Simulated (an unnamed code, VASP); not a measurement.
# MoSeS in two plane-wave programs, part 2 of 2

One calculation is typed for both programs; each brings its own data sets. How far apart do they land? The cell is taken from a series of runs on this material, whose earlier steps may have relaxed, scaled, displaced or heated it; both programs get it as it stands.

VASP 6.6.1 and the unnamed code.

So far: The starting structure; VASP: zone-centre phonons, PBEsol, pair 1.

## Step 3: unnamed code: zone-centre phonons, PBEsol, pair 1

Level of this step: the unnamed code beside VASP: Kohn-Sham DFT, plane waves, PBEsol (unnamed code).

The unnamed code runs on its PAW soft_1 files.

The same cell, functional and mesh now go to the unnamed code, which takes its cutoff from its data sets.

Contents of input.yaml:

```yaml
crystal:
  lattice:
    - [3.23513927, 0.0, 0.0]
    - [-1.617569635, 2.8017127926, 0.0]
    - [0.0, 0.0, 30.4]
  atoms:
    - { symbol: Mo, position: [0.3333333333, 0.6666666667, 0.3297367233] }
    - { symbol: S, position: [0.6666666667, 0.3333333333, 0.3795264015] }
    - { symbol: Se, position: [0.6666666667, 0.3333333333, 0.2742895067] }
  periodic: [true, true, false]
kpoints:
  mp_grid: { grid: [12, 12, 1] }
hamiltonian:
  xc: pbesol
  pseudopotentials: { kind: paw, paw: { folder: soft_1 }, xc_functional: pbe }
scf:
  occupations: { method: fixed }
output:
  eigenvalues: true
phonons:
  method: dfpt
```

On the command line:

```console
> dft run input.yaml --threads 4 --pin off --max-ram 16384MiB --backend cpu --events-out ev --progress --plain --runs-dir out
```

Numbers of over 12 decimals in the logs are rounded to 6 here.

The log of the run:

```text
Engine: dft, aarch64-unknown-linux-gnu
Pseudopotentials: kind: paw
Pseudopotential: Mo, paw, valence charge 14, recommended cutoff 420 eV (normal), soft_1/Mo.paw
Pseudopotential: S, paw, valence charge 6, recommended cutoff 420 eV (normal), soft_1/S.paw
Pseudopotential: Se, paw, valence charge 16, recommended cutoff 420 eV (normal), soft_1/Se.paw
Functional definition: PBEsol
  exchange = pbesol_x
  correlation = pbesol_c
Crystal: 3 atoms, lattice volume = 275.544 Å³
Basis set: ecut = 420 eV, 5477 PW (Γ), exchange–correlation on 48×48×432 points (8 copies of the dense FFT grid, shifted against one another)
Bands: 22, of which v1, the nominal top of the filled ones, is band 18 counted from 1 (17 counted from 0)
Symmetry: 6 space group operations
k-points: 43 of 144 (irreducible under 2 space group operations, time reversal used)
Non-local potential: Mo, projectors of the file, l = 0: 3, l = 1: 2, l = 2: 2, l = 3: 1
Non-local potential: S, projectors of the file, l = 0: 2, l = 1: 2, l = 2: 1
Non-local potential: Se, projectors of the file, l = 0: 2, l = 1: 2, l = 2: 3, l = 3: 1
PAW form: soft (Blöchl's): semilocal exchange-correlation on the pseudo side does not see the compensation charge
PAW frozen core: Mo, regenerated for the run's functional, and the local potential with it (the file was generated under x = pbe(κ = 0.804, μ = 0.219515), c = pbe(β = 0.066725))
PAW frozen core: S, regenerated for the run's functional, and the local potential with it (the file was generated under x = pbe(κ = 0.804, μ = 0.219515), c = pbe(β = 0.066725))
PAW frozen core: Se, regenerated for the run's functional, and the local potential with it (the file was generated under x = pbe(κ = 0.804, μ = 0.219515), c = pbe(β = 0.066725))
PAW one-centre angular grid: Mo, 590 points (default); XC on 64 Gauss nodes
PAW one-centre angular grid: S, 110 points (default); XC on 64 Gauss nodes
PAW one-centre angular grid: Se, 590 points (default); XC on 64 Gauss nodes
Initial density: superposition of atomic densities (neutral atoms: chi_scale 0, normalization atom)
Initial wavefunctions: pseudopotential atomic-orbital guess
Functional: x = pbesol(κ = 0.804, μ = 0.123457), c = pbesol(β = 0.046)
SCF iter   1: F=—  HF=-11210.364638 eV  |F-HF|=—  |Δ(HF+E_count)|=         —  Δρ=3.59e-2  dr2=5.37e0  ethr=3.10e-3  ⟨swp⟩=7.5  Hψ=5523  notcnv=0  defer=74
preconditioner: auto → Resta (q_TF=auto, 1.943 Å⁻¹)  ε∞=2.2  [insulator: Δε(μ)=1.763 eV  Ē_g=8.684 eV  n_scr=18 (ndim 8)  ℏωp=9.5 eV  f_vac=0.764  ε∞_Penn≈2.2  vacuum switching on, ρ_ref=5.5e-3 e/Å³]
SCF iter   2: F=—  HF=-11209.875889 eV  |F-HF|=—  |Δ(HF+E_count)|=   4.89e-1  Δρ=2.65e-2  dr2=6.04e0  ethr=3.10e-3  ⟨swp⟩=4.9  Hψ=2996  notcnv=0  defer=77
SCF iter   3: F=—  HF=-11209.140624 eV  |F-HF|=—  |Δ(HF+E_count)|=   7.35e-1  Δρ=1.04e-2  dr2=2.93e-1  ethr=3.10e-3  ⟨swp⟩=5.1  Hψ=2524  notcnv=0  defer=76
SCF iter   4: F=—  HF=-11209.077468 eV  |F-HF|=—  |Δ(HF+E_count)|=   6.32e-2  Δρ=2.55e-3  dr2=2.18e-2  ethr=8.13e-4  ⟨swp⟩=3.3  Hψ=1876  notcnv=0  defer=81
SCF iter   5: F=—  HF=-11209.083815 eV  |F-HF|=—  |Δ(HF+E_count)|=   6.35e-3  Δρ=1.67e-3  dr2=8.94e-2  ethr=6.05e-5  ⟨swp⟩=5.1  Hψ=2305  notcnv=0  defer=86
SCF iter   6: F=—  HF=-11209.076161 eV  |F-HF|=—  |Δ(HF+E_count)|=   7.65e-3  Δρ=2.87e-4  dr2=2.41e-4  ethr=6.05e-5  ⟨swp⟩=4.0  Hψ=1460  notcnv=0  defer=86
SCF iter   7: F=—  HF=-11209.076362 eV  |F-HF|=—  |Δ(HF+E_count)|=   2.01e-4  Δρ=1.14e-4  dr2=3.81e-5  ethr=6.69e-7  ⟨swp⟩=3.9  Hψ=2409  notcnv=0  defer=86
SCF iter   8: F=—  HF=-11209.076375 eV  |F-HF|=—  |Δ(HF+E_count)|=   1.28e-5  Δρ=3.97e-5  dr2=7.01e-6  ethr=1.06e-7  ⟨swp⟩=3.1  Hψ=1986  notcnv=0  defer=85
SCF iter   9: F=—  HF=-11209.076377 eV  |F-HF|=—  |Δ(HF+E_count)|=   2.29e-6  Δρ=1.25e-5  dr2=9.19e-7  ethr=1.95e-8  ⟨swp⟩=3.0  Hψ=2027  notcnv=0  defer=84
SCF iter  10: F=—  HF=-11209.076369 eV  |F-HF|=—  |Δ(HF+E_count)|=   8.35e-6  Δρ=4.06e-6  dr2=7.87e-8  ethr=2.55e-9  ⟨swp⟩=3.4  Hψ=2136  notcnv=0  defer=84
SCF iter  11: F=—  HF=-11209.076369 eV  |F-HF|=—  |Δ(HF+E_count)|=   3.05e-8  Δρ=9.09e-7  dr2=3.75e-9  ethr=2.19e-10  ⟨swp⟩=3.0  Hψ=1986  notcnv=0  defer=81
SCF iter  12: F=—  HF=-11209.076369 eV  |F-HF|=—  |Δ(HF+E_count)|=   5.17e-9  Δρ=7.43e-7  dr2=4.44e-9  ethr=1.04e-11  ⟨swp⟩=4.3  Hψ=2315  notcnv=0  defer=81
SCF iter  13: F=—  HF=-11209.076369 eV  |F-HF|=—  |Δ(HF+E_count)|=  1.16e-10  Δρ=1.93e-7  dr2=2.52e-10  ethr=1.04e-11  ⟨swp⟩=2.4  Hψ=1261  notcnv=0  defer=81
SCF iter  14: F=-11209.076369 eV  HF=-11209.076369 eV  |F-HF|=8.55e-11  |Δ(HF+E_count)|=  4.87e-10  Δρ=6.36e-8  dr2=1.58e-11  ethr=1.00e-12  ⟨swp⟩=20.0  Hψ=9416  notcnv=0
SCF 1 converged in 14 iterations: F = -11209.076369 eV  dr2 = 1.58e-11
  greatest PAW one-centre occupation: 1.000 electrons in one spin orbital (limit 2), on the Se atom at site 2 (counted from 0), in its partial waves of l = 2
DFPT response loops at Γ: preconditioner auto → none (the input reference at scf.mixing.eps_inf says where Resta's filter doesn't serve); β = 0.50; Broyden in place of MSR1
SCF converged after 14 iterations
Free energy (F): -11209.076369 eV
Harris-Foulkes:  -11209.076369 eV  (|F-HF|=8.55e-11)
Internal energy: -11209.076369 eV  (E = F + TS)
E sigma→0 (E₀):  -11209.076369 eV
Fermi energy:    -5.678854 eV
--- Per-component energies (eV) ---
  E_band       = -1099.384982
  E_kinetic    = 639.046681
  E_local      = -82947.636969  (includes V_loc(G=0)·N_el)
  E_nonlocal   = -167.958193
  E_hartree    = 41064.546436
  E_xc         = -348.079208
  E_vxc        = -392.476014  (∫ρ·V_xc dr)
  E_paw        = -5832.717896  (= ΣΔE_a)
  E_vpaw       = -359.452537  (= ΣTr[D̂ρ^β])
  E_aug_tail   = -0.000331  (compensation charges beyond the density's cutoff)
  E_ewald      = 36382.443411
  E_core_change = 1.279701  (= ΣΔE_core)
  E_smearing   = -0.000000  (= −TS)
  E_closure    = 0.000000  (closes the sum)
  Σ components = -11209.076369   (vs F -11209.076369, Δ=0.00e0)
--- Band table (eV; the first three rows and the last of 43) ---
  k-point 0: bands = [... 14 lower, -7.5818, -6.9469, -6.9469, -5.6789, -2.8345, -2.8345, -2.4715, -2.4715]
  k-point 1: bands = [... 14 lower, -7.8469, -7.0849, -6.8140, -5.7172, -3.0279, -2.8577, -2.7232, -2.5560]
  k-point 2: bands = [... 14 lower, -8.0051, -7.3240, -6.8129, -5.9305, -3.5189, -3.0882, -2.9709, -2.2568]
  k-point 42: bands = [... 14 lower, -8.8888, -8.5910, -7.2965, -6.1667, -3.6860, -3.0793, -2.6793, -1.2639]
--- Phonons (Γ-DFPT): 6 representative perturbations + reference, on 43 of 144 k-points (Σ response iterations 32) ---
  k mesh reduced under 2 symmetry operations, with k and −k counted as one. Each operation leaves every solved perturbation unchanged. A smaller set is not used because it would not reduce the number of displacements times k-points to solve
  ASR residual: 1.599e-4 → 0.000e0 eV/Å²; symmetrization residual: 1.190e-5 eV/Å²
  ASR residual per site (eV/Å²): 1.60e-4 3.49e-5 2.43e-5
  Γ frequencies (cm⁻¹): 0.00 0.00 0.00 205.62 205.62 290.30 350.56 350.56 437.90
  non-analytic LO–TO correction: not included (Born effective charges unavailable; polar crystals: no LO–TO splitting at Γ)
```

Run time: 70 s. Hardware: 4 threads of Arm Neoverse V1, shared host; peak memory 1.3 GiB.

The column dr2 measures how far the density is from self-consistency, as an energy; F and HF (Harris–Foulkes) agree once it is small.

## Step 4: Differences

Known differences besides the potentials themselves: fixed occupations in the unnamed code, narrow Gaussian smearing in VASP; the unnamed code cuts the interaction across the vacuum, VASP repeats the sheet with a dipole correction (LDIPOL); the data sets hold 36 valence electrons in the unnamed code (on its PAW soft_1 files) and 26 in VASP; the cutoff is 420 eV in the unnamed code and 500 eV in VASP; the unnamed code makes its cores anew for this functional, VASP keeps those of its PBE data sets. Total energies have different zeros and are not compared.

The two programs side by side:

```
                              quantity  unnamed   VASP  difference
frequency 1 of the sorted lists (cm⁻¹)     0.0  -174.3      +174.3
```

That frequency is where the two lists differ most. Here are all the zone-centre modes by rising frequency (cm⁻¹; imaginary ones negative). Three are rigid translations and should lie at zero:

```
program                                                       modes
 unnamed    0.0, 0.0, 0.0, 205.6, 205.6, 290.3, 350.6, 350.6, 437.9
   VASP  -174.3, 0.0, 0.0, 206.2, 206.2, 312.0, 350.5, 350.5, 467.7
```

Not compared: the zone-centre modes one by one (VASP has an acoustic mode far from zero). Where the cell holds vacuum, a pressure given here is an average over it and none of the material.

## Step 5: unnamed code: zone-centre phonons, PBEsol, pair 2

Second derivatives magnify differences that forces hide, and they need a tight electronic threshold.

The cell is taken from a series of runs on this material, whose earlier steps may have relaxed, scaled, displaced or heated it; both programs get it as it stands.

input.yaml, the sections that differ from step 3:

```yaml
crystal:
  lattice:
    - [3.2671703519, 0.0, 0.0]
    - [-1.6335851759, 2.773973062, 0.0]
    - [0.0, 0.0, 30.4]
  atoms:
    - { symbol: Mo, position: [0.332473459, 0.6649469181, 0.3297377223] }
    - { symbol: S, position: [0.6671386235, 0.334277247, 0.379522745] }
    - { symbol: Se, position: [0.6670545841, 0.3341091682, 0.2742921643] }
  periodic: [true, true, false]
# kpoints, hamiltonian, scf, output, phonons: as in step 3
```

The log of the run:

```text
zone centre: on kpoints.mp_grid the ground state, and the responses unless they are solved on pairs of k-points, stand on 43 of the mesh's 144 k-points, reduced under 2 symmetry operations, with k and −k counted as one. Each operation leaves every solved displacement unchanged or reverses it
[...]
Crystal: 3 atoms, lattice volume = 275.516 Å³
[...]
k-point 2: bands = [... 14 lower, -8.0926, -7.4205, -6.7765, -5.9073, -3.4660, -3.0731, -3.0673, -2.2925]
  k-point 42: bands = [... 14 lower, -8.8596, -8.6380, -7.3197, -6.1151, -3.7133, -3.1662, -2.6528, -1.2670]
[...]
ASR residual: 1.835e-4 → 0.000e0 eV/Å²; symmetrization residual: 1.276e-5 eV/Å²
  ASR residual per site (eV/Å²): 1.84e-4 5.13e-5 9.15e-5
  Γ frequencies (cm⁻¹): 0.00 0.00 0.00 204.73 206.38 290.26 348.34 352.63 437.94
[...]
[key lines of the parts left out:]
SCF converged after 14 iterations
Free energy (F): -11209.071350 eV
Fermi energy:    -5.679322 eV
```

Run time: 94 s. Hardware: 4 threads of Arm Neoverse V1, shared host; peak memory 1.3 GiB.

## Step 6: VASP: zone-centre phonons, PBEsol, pair 2

The same cell, functional and mesh now go to VASP, with its own data sets.

Contents of INCAR:

```
SYSTEM = MoSeS
PREC = Accurate
ENCUT = 500
EDIFF = 1E-08
NELM = 120
ISMEAR = 0
SIGMA = 0.01
LREAL = .FALSE.
ALGO = Normal
GGA = PS
NBANDS = 19
LASPH = .TRUE.
LORBIT = 11
LWAVE = .FALSE.
LCHARG = .FALSE.
ISIF = 2
LDIPOL = .TRUE.
IDIPOL = 3
DIPOL = 0.5 0.5 0.328
LVHAR = .TRUE.
IBRION = 8
GGA_COMPAT = .FALSE.
EFERMI = MIDGAP
NELMDL = -8
KPAR = 2
```

Contents of POSCAR:

```
MoSeS
1.0
    3.2671703519      0.0000000000      0.0000000000
   -1.6335851759      2.7739730620      0.0000000000
    0.0000000000      0.0000000000     30.4000000000
Mo S Se
1 1 1
Direct
    0.3324734590      0.6649469181      0.3297377223
    0.6671386235      0.3342772470      0.3795227450
    0.6670545841      0.3341091682      0.2742921643
```

Contents of KPOINTS:

```
Automatic mesh
0
Gamma
12 12 1
0 0 0
```

PAW data sets: Mo_sv, S and Se (PBE family, release 64).

On the command line:

```console
> mpirun -np 2 vasp_std
```

The log of the run:

```text
[banner, memory and clock lines left out]
running    2 mpi-ranks, on    1 nodes
[...]
[... a notice as in an earlier step ...]

 LDA part: xc-table for (Slater+PW92), standard interpolation
 POSCAR, INCAR and KPOINTS ok, starting setup
[...]
entering main loop
       N       E                     dE             d eps       ncg     rms          rms(c)
DAV:   1     0.146105299090E+03    0.14611E+03   -0.12539E+04  2322   0.987E+02
DAV:   2    -0.106089901696E+02   -0.15671E+03   -0.15295E+03  2276   0.209E+02
DAV:   3    -0.236280312609E+02   -0.13019E+02   -0.12963E+02  2272   0.554E+01
DAV:   4    -0.237847151934E+02   -0.15668E+00   -0.15607E+00  2084   0.677E+00
[...]
DAV:  29    -0.224694528448E+02   -0.78632E-07    0.59266E-10  1263   0.694E-05    0.353E-05
DAV:  30    -0.224694528716E+02   -0.26785E-07    0.73182E-10  1159   0.432E-05    0.106E-05
DAV:  31    -0.224694528778E+02   -0.62173E-08    0.82955E-10  1141   0.197E-05
   1 F= -.22469453E+02 E0= -.22469453E+02  d E =0.000000E+00
[...]
RMM:   9    -0.683677639997E-01   -0.17022E-06    0.14525E-08  2987   0.153E-04    0.422E-05
RMM:  10    -0.683676505095E-01    0.11349E-06    0.13210E-10  3025   0.692E-05    0.180E-05
RMM:  11    -0.683676437483E-01    0.67611E-08   -0.68321E-10  2908   0.459E-05    0.695E-06
 first order change of Fermi-energy   0.23266E-01
 force on displaced ion       3 direction 2 :  -0.000  -8.702   0.255
 Linear response progress:
  Degree of freedom:   9/  9
       N       E                     dE             d eps       ncg     rms          rms(c)
RMM:   1    -0.161874571409E+00   -0.16187E+00   -0.10689E-01  4225   0.186E+00
RMM:   2    -0.127640968679E+00    0.34234E-01   -0.19550E-02  2801   0.645E-01    0.323E-01
RMM:   3    -0.123444315624E+00    0.41967E-02   -0.18878E-02  2830   0.413E-01    0.238E-01
RMM:   4    -0.121797365491E+00    0.16470E-02   -0.10755E-03  2546   0.146E-01    0.153E-01
[...]
RMM:  25    -0.122340589096E+00   -0.27775E-07    0.20440E-08  2820   0.263E-05    0.190E-07
RMM:  26    -0.122340601341E+00   -0.12246E-07    0.27508E-08  2759   0.261E-05    0.127E-07
RMM:  27    -0.122340607075E+00   -0.57335E-08    0.30613E-10  2721   0.261E-05    0.569E-08
 first order change of Fermi-energy  -0.75736E+00
 force on displaced ion       3 direction 3 :   0.000   0.255  -8.902
 Linear response finished
```

From OUTCAR (step 6):

```text
  Total       -1.3002934     -0.2768333      0.0703010     -0.0000000     -0.0020435     -0.0000000
  in kB       -7.5614371     -1.6098346      0.4088128     -0.0000000     -0.0118834     -0.0000000
  external PRESSURE =      -2.9208196 kB  Pullay stress =       0.0000000 kB

 POSITION                                       TOTAL-FORCE (eV/Angst)
 -----------------------------------------------------------------------------------
     -0.00000      1.84454     10.02403        -0.000000     -0.000776      0.041646
      1.63359      0.92728     11.53749        -0.000000     -0.000281      0.004791
      1.63359      0.92681      8.33848         0.000000      0.001056     -0.046437
 -----------------------------------------------------------------------------------
    total drift:                                0.000000      0.000029     -0.000111

[... 2 further parts left out ...]
```

## Step 7: Comparison

What differs besides the data sets and the points named for the pairs above, as far as they apply: the data sets hold 36 valence electrons in the unnamed code (on its PAW soft_1 files) and 26 in VASP. Total energies have different zeros and are not compared.

The two programs side by side:

```
                              quantity  unnamed   VASP  difference
frequency 1 of the sorted lists (cm⁻¹)     0.0  -174.3      +174.3
```

That frequency is where the two lists differ most. Here are all the zone-centre modes by rising frequency (cm⁻¹; imaginary ones negative). Three are rigid translations and should lie at zero:

```
program                                                         modes
 unnamed      0.0, 0.0, 0.0, 204.7, 206.4, 290.3, 348.3, 352.6, 437.9
   VASP  -174.3, -0.1, -0.1, 205.1, 206.9, 311.7, 348.3, 352.7, 467.7
```

Not compared: the zone-centre modes one by one (VASP has an acoustic mode far from zero). Where the cell holds vacuum, a pressure given here is an average over it and none of the material.

## Step 8: Results

| Quantity | Value |
| --- | --- |
| difference in frequency 1 of the sorted lists (zone-centre phonons, PBEsol, pair 1) | 174 cm⁻¹ |
| difference in frequency 1 of the sorted lists (zone-centre phonons, PBEsol, pair 2) | 174 cm⁻¹ |

The difference in frequency 1 of the sorted lists is 174 cm⁻¹ (zone-centre phonons, PBEsol, pair 1). The data sets hold unlike numbers of valence electrons (36 in the unnamed code and 26 in VASP), so part of the differences may come from the potentials. What causes the difference of the zone-centre phonons, PBEsol, pair 1 pair stays open here. What causes the difference of the zone-centre phonons, PBEsol, pair 2 pair stays open here. How closely two codes agree says nothing of how well the functional describes the real material.

## Rerun: the dipole correction in a response run

The input of VASP's phonon run in step 6 combines linear response (IBRION = 8) with the dipole correction (LDIPOL). VASP doesn't warn of that, but in this version the combination can spoil the modes that move atoms along the normal. The modes show it: a free slab can be moved in any direction at no cost, so three of them must be zero, yet only two lie within 10 cm⁻¹ of zero.

The rerun leaves the dipole correction out. Changes to INCAR:

```diff
-LDIPOL = .TRUE.
-IDIPOL = 3
-DIPOL = 0.5 0.5 0.328
-LVHAR = .TRUE.
-KPAR = 2
+KPAR = 8
```

KPAR shares the k points among the ranks. The runs of the test:

| run | LDIPOL |
| --- | --- |
| first run | on |
| rerun | off |
| finite displacements | on |

The modes in cm⁻¹, with imaginary ones negative and each column sorted, so that a row need not be the same vibration throughout:

| no. | first run | rerun | finite displacements | unnamed code, unchanged |
| --- | --- | --- | --- | --- |
| 1 | -174.3 | -0.1 | -0.1 | 0.0 |
| 2 | -0.1 | -0.1 | 0.0 | 0.0 |
| 3 | -0.1 | 0.0 | 0.0 | 0.0 |
| 4 | 205.1 | 205.1 | 205.1 | 204.7 |
| 5 | 206.9 | 206.8 | 206.8 | 206.4 |
| 6 | 311.7 | 291.4 | 291.3 | 290.3 |
| 7 | 348.3 | 348.3 | 348.2 | 348.3 |
| 8 | 352.7 | 352.5 | 352.5 | 352.6 |
| 9 | 467.7 | 437.9 | 437.9 | 437.9 |

Finite displacements (IBRION = 6) are an independent check, and do work with the dipole correction. Row by row, the rerun and that check differ by at most 0.1 cm⁻¹. The first run was on 2 MPI ranks of Intel Xeon Platinum 8488C (Sapphire Rapids), shared host. The new runs used another build of VASP 6.6.1, on 8 MPI ranks of AMD EPYC (Zen 3) in a virtual machine, shared host.

Other runs of this study shared this setting, and were rerun too (modes are numbered from the lowest):

| run | quantity | first | rerun |
| --- | --- | --- | --- |
| PBEsol phonon run, first cell vector 3.235 Å | mode 1 (cm⁻¹) | -174.3 | -0.1 |
|  | mode 6 (cm⁻¹) | 312.0 | 291.4 |

Row by row, the first run and the rerun differ most at no. 1 (-174.3 against -0.1 cm⁻¹), no. 6 (311.7 against 291.4 cm⁻¹) and no. 9 (467.7 against 437.9 cm⁻¹). Row by row, the rerun and the unnamed code differ by at most 1.2 cm⁻¹. These values supersede the first ones. Other numbers and conclusions above still rest on the first settings, and may be off too.

[Lines on the potential files, build, host, timing and source positions are cut from VASP's logs without a mark.]

[Logs are printed without paths, hosts, clocks, repeated set-up lines and the standing remarks that a program may print on its own settings, such as how far it seeks lower states.]

[Hosts, paths, dates, database ids (printed as entryN), source tags and the programs' standing remarks are cut or masked in the printed files.]

[VASP runs that did not converge can be left out without a line of their own.]
